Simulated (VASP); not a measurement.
Wanted: the native input for a VASP 6.6.1 run.

```yaml
Task: single point
Functional: PBE
Potentials_or_basis: VASP PAW PBE potentials, release 64 (Mg_sv, Cd_sv_GW, O)
Cutoff: 600 eV
k_mesh: 6 × 6 × 2
Occupations: gaussian, width 0.1 eV
Spin: no spin polarisation
Dipole_correction: no
Further_INCAR_settings: ALGO = Normal; EDIFF = 1e-06; NBANDS = 85
```

The structure of MgCd5O6 lies in POSCAR:

```
MgCd5O6
1.0
    3.3287903000      0.0000000000      0.0000000000
    0.0000000000      3.3287903000      0.0000000000
    0.0000000000      0.0000000000     14.1065272000
Mg Cd O
1 5 6
Direct
    0.5000000000      0.5000000000      0.5000000000
    0.0000000000      0.0000000000      0.6603360000
    0.5000000000      0.5000000000      0.8276890000
    0.0000000000      0.0000000000      0.0000000000
    0.5000000000      0.5000000000      0.1723110000
    0.0000000000      0.0000000000      0.3396640000
    0.0000000000      0.0000000000      0.8292420000
    0.5000000000      0.5000000000      0.0000000000
    0.0000000000      0.0000000000      0.1707580000
    0.5000000000      0.5000000000      0.3474780000
    0.0000000000      0.0000000000      0.5000000000
    0.5000000000      0.5000000000      0.6525220000
```

One way to write it, as run:

INCAR

```
SYSTEM = MgCd5O6
PREC = Accurate
ENCUT = 600
EDIFF = 1E-6
ISMEAR = 0
SIGMA = 0.1
LREAL = .FALSE.
LASPH = .TRUE.
NELM = 120
ALGO = Normal
ISIF = 2
LWAVE = .FALSE.
LCHARG = .TRUE.
GGA = PE
LELF = .TRUE.
LVHAR = .TRUE.
NBANDS = 85
GGA_COMPAT = .FALSE.
```

KPOINTS

```
Automatic mesh
0
G
  6 6 2
  0 0 0
```

Potentials or basis: VASP PAW PBE potentials, release 64 (Mg_sv, Cd_sv_GW, O).

Launch:

```bash
$ cat potpaw_PBE.64/Mg_sv/POTCAR potpaw_PBE.64/Cd_sv_GW/POTCAR potpaw_PBE.64/O/POTCAR > POTCAR
$ mpirun -np 1 vasp_std > vasp.out
```

It gave:

```json
{"Pressure": "-0.7 GPa", "Largest force": "0.021 eV/Å", "Band gap on the k mesh": "zero (bands 73 and 74 overlap by 0.36 eV)"}
```

Caveat: the cutoff is under 1.25 times the usual one of these potentials, so pressure, stress and relaxed cells hold a basis-set (Pulay) error; semilocal functionals underestimate gaps, so a narrow gap can read as zero.

Run time: 5.7 min on 1 thread of Intel(R) Xeon(R) 6975P-C (Granite Rapids), on a shared host, peak memory 0.46 GiB.

Follow-up:

There is a fault in the input of the VASP run above. ENCUT = 600 eV leaves little margin over the default cutoff (ENMAX) of the Mg_sv potential. An incomplete basis shows most in the stress, where it acts as a false pressure (Pulay stress), and so also in a relaxed cell. The usual choice for stresses is about 1.3 times the largest ENMAX.

The run was repeated with this line in the INCAR, all else as before:

```
ENCUT = 650
```

|  | first run | second run |
| --- | --- | --- |
| pressure (GPa) | -0.69 | -0.30 |
| largest force on an atom (eV/Å) | 0.021 | 0.019 |

With the change the pressure rises by 0.39 GPa. As far as this setting goes, the second run's values are the better ones. The other settings and the input cell are as before, and weren't tested.

Both runs used VASP 6.6.1, the later one in a build with local bug fixes that don't change this comparison. The second took 8.4 min on one core of an Intel Xeon 6975P-C, on a shared host.
